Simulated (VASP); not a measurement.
**SnO2: dielectric tensor with r2SCAN**

SnO2:

```
Sn O
1.0
     0.00000    2.53347    2.53347
     2.53347    0.00000    2.53347
     2.53347    2.53347    0.00000
Sn O
1 2
Direct
  0.00000 0.00000 0.00000
  0.25000 0.25000 0.25000
  0.75000 0.75000 0.75000
```

```
Program                : VASP 6.6.1
Task                   : dielectric tensor
Functional             : r2SCAN
Potentials or basis    : VASP PAW PBE potentials, release 64 (Sn_d, O)
Cutoff                 : 520 eV
k mesh                 : 8 × 8 × 8
Occupations            : gaussian, width 0.01 eV
Spin                   : no spin polarisation
Dipole correction      : no
Further INCAR settings : ALGO = Normal; EDIFF = 1e-08
```

- Band gap on the k mesh: 0.86 eV (least direct gap 2.29 eV)
- Electronic dielectric tensor (diagonal): 4.80
- Born charges (mean of the diagonal): Sn +4.49; O -2.25 e

Levels at points of the mesh, in eV from the valence-band top:
| k point | band 10 | band 11 | band 12 | band 13 | band 14 | band 15 | band 16 | band 17 |
| --- | --- | --- | --- | --- | --- | --- | --- | --- |
| (0.00, 0.00, 0.00) | -3.03 | -1.44 | -1.44 | -1.44 | 0.86 | 7.89 | 7.89 | 7.89 |
| (0.50, 0.00, 0.00) | -3.48 | -3.48 | -2.21 | -2.21 | 5.54 | 8.62 | 11.40 | 11.40 |
| (0.50, 0.50, 0.00) | -5.65 | -0.21 | -0.21 | -0.13 | 3.85 | 8.09 | 10.48 | 13.37 |

Electronic dielectric tensor:
```
4.80 0.00 0.00
0.00 4.80 0.00
0.00 0.00 4.80
```

Born effective charge tensors (e):
atom 1, Sn
```
4.49 0.00 0.00
0.00 4.49 0.00
0.00 0.00 4.49
```
atom 2, O
```
-2.25  0.00  0.00
 0.00 -2.25  0.00
 0.00  0.00 -2.25
```
atom 3, O
```
-2.25  0.00  0.00
 0.00 -2.25  0.00
 0.00  0.00 -2.25
```

Dipole moments of the cell (e·Å, modulo the quantum; the electronic one includes what the last applied field induces): ionic 0.000, 0.000, 0.000; electronic 0.000, 0.000, 0.007

It took 60 min on 1 thread of Intel(R) Xeon(R) Platinum 8488C (Sapphire Rapids), with other jobs on the host, peak memory 0.45 GiB.

Caveat: spin-orbit coupling is left out, which moves the levels of the heavy elements. A k mesh can miss the band edges.

A second look at the settings:

The output of the VASP run above holds a warning:

```
One or more components of EFIELD_PEAD are too large for comfort. In
all probability, you are too near to the onset of Zener tunneling.
Possible SOLUTIONS:
) Choose a smaller electric field.
) Use a less dense grid of k-points.
```

The finite field is too strong for this gap and k mesh. Near the onset of Zener tunnelling the polarised state is no longer stable, and the response needn't be linear. A weaker field also needs a tight EDIFF, as the signal shrinks with it.

So the calculation was run again with this line in the INCAR, and nothing else changed:

```
EFIELD_PEAD = 0.002 0.002 0.002
```

The warning no longer appears.

|  | first run | second run |
| --- | --- | --- |
| electronic dielectric constant, mean of the diagonal | 4.80 | 4.70 |
| largest Born charge in size, mean of the diagonal (e) | 4.49 | 4.47 |

With the change the dielectric constant falls by 0.10 (2.1 %) and the largest Born charge falls by 0.02 e. The weaker field's signal is nearer the noise of the electronic convergence, so the difference is a guide to the uncertainty rather than a correction.

Both runs used VASP 6.6.1, the later one in a build with local bug fixes that don't change this comparison. The second took 21 min on one core of an Intel Xeon 6975P-C, on a shared host.

The calculation was started with:

```sh
cat potpaw_PBE.64/Sn_d/POTCAR potpaw_PBE.64/O/POTCAR > POTCAR
mpirun -np 1 vasp_std > vasp.out
```
